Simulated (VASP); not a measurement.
Runs of VASP 6.6.1 on MgO. The structure is cubic, space group Fm-3m (No. 225). The conventional cell has a = 4.212 Å, b = 4.212 Å, c = 4.212 Å, α = 90.00°, β = 90.00°, γ = 90.00°. Mg (site symmetry m-3m) has 6 O at 2.11 Å within 2.8 Å. O (site symmetry m-3m) has 6 Mg at 2.11 Å within 2.8 Å. 

```tsv
potentials or basis	cutoff (eV)	smearing	second run	gap on the mesh (eV)	pressure (GPa)
VASP PAW LDA potentials, release 64 (Mg, O)	600	methfessel-paxton 0.3 eV	-	4.66	-8.0
VASP PAW LDA potentials, release 64 (Mg, O)	520	fermi-dirac 0.02 eV	-	4.66	(a)
VASP PAW LDA potentials, release 64 (Mg, O)	600	gaussian 0.01 eV	-	4.66	-8.0
VASP PAW LDA potentials, release 64 (Mg_sv, O)	600	fermi-dirac 0.02 eV	valence_matched	4.68	-5.8
VASP PAW LDA potentials, release 64 (Mg, O)	600	fermi-dirac 0.02 eV	-	4.66	-8.0
VASP PAW LDA potentials, release 64 (Mg, O)	600	fermi-dirac 0.01 eV	-	4.66	-8.0
```

Alike in all rows: task single point; level LDA; no spin polarisation; cell as given; k mesh 8 × 8 × 8.

Q: Estimate the missing entries.

A: (a) -7.7.

Caveats: the cutoff is under 1.25 times the usual one of these potentials, so pressure, stress and relaxed cells hold a basis-set (Pulay) error (some runs).

The runs don't all hold the same shells in valence.

A second look at the settings:

There is a fault in the input of one of the VASP runs behind these results (MgO, LDA, 8×8×8 mesh, Mg_sv). ENCUT = 600 eV leaves little margin over the default cutoff (ENMAX) of the Mg_sv potential. An incomplete basis shows most in the stress, where it acts as a false pressure (Pulay stress), and so also in a relaxed cell. The usual choice for stresses is about 1.3 times the largest ENMAX.

So the calculation was run again with this line in the INCAR, all else as before:

```
ENCUT = 650
```

|  | first run | second run |
| --- | --- | --- |
| pressure (GPa) | -5.79 | -6.17 |
| gap on the k mesh (eV) | 4.68 | 4.68 |

With the change the pressure falls by 0.38 GPa. As far as this setting goes, the second run's values are the better ones. The other settings and the input cell are as before, and weren't tested.

Both runs used VASP 6.6.1, the later one in a build with local bug fixes that don't change this comparison. The second took 6.4 s on one core of an Intel Xeon 6975P-C, on a shared host.

The runs were launched with `mpirun -np 1 vasp_std > vasp.out`.
